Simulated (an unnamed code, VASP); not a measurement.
MgO: VASP beside the unnamed code

```
CELL_PARAMETERS angstrom
3.53414 0.00000 0.00000
-1.76707 3.06066 0.00000
0.00000 0.00000 4.06587
ATOMIC_POSITIONS crystal
Mg 0.66667 0.33333 0.75000
Mg 0.33333 0.66667 0.25000
O 0.66667 0.33333 0.25000
O 0.33333 0.66667 0.75000
```

Alike in both runs: task single point; functional LDA; k mesh 12 × 12 × 6; occupations gaussian, width 0.05 eV; no spin polarisation.

```csv
,VASP,unnamed code
version,VASP 6.6.1,unnamed code
potentials or method,"VASP PAW LDA potentials, release 64 (Mg_sv, O), cutoff 600 eV","scalar-relativistic, plane waves, PAW"
valence electrons in the cell,32,32
```

```csv
,VASP,unnamed code,unnamed code less VASP
gap on the k mesh at the Fermi level (eV),3.39,3.39,-0.006
least direct gap on the mesh (eV),3.39,3.39,-0.006
```

LDA's correlation is that of Perdew and Zunger in VASP and of Perdew and Wang (1992) in the unnamed code.

Noted on VASP's run: the cutoff is short for stress, so the pressure is rough.

A second look at the settings:

A setting needs another look in the VASP run above. ENCUT = 600 eV leaves little margin over the default cutoff (ENMAX) of the Mg_sv potential. An incomplete basis shows most in the stress, where it acts as a false pressure (Pulay stress), and so also in a relaxed cell. The usual choice for stresses is about 1.3 times the largest ENMAX.

The run was repeated with this line in the INCAR, and nothing else changed:

```
ENCUT = 650
```

|  | first run | second run |
| --- | --- | --- |
| pressure (GPa) | -2.96 | -3.29 |
| gap on the k mesh (eV) | 3.39 | 3.39 |

With the change the pressure falls by 0.33 GPa. As far as this setting goes, the second run's values are the better ones. The other settings and the input cell are as before, and weren't tested.

Both runs used VASP 6.6.1, the later one in a build with local bug fixes that don't change this comparison.

The programs were launched with these commands:

- VASP: `mpirun -np 1 vasp_std > vasp.out`
- unnamed code: `dft run input.yaml --threads 1 --pin off --max-ram 2560MiB --backend cpu --events-out ev --progress --plain --runs-dir out`
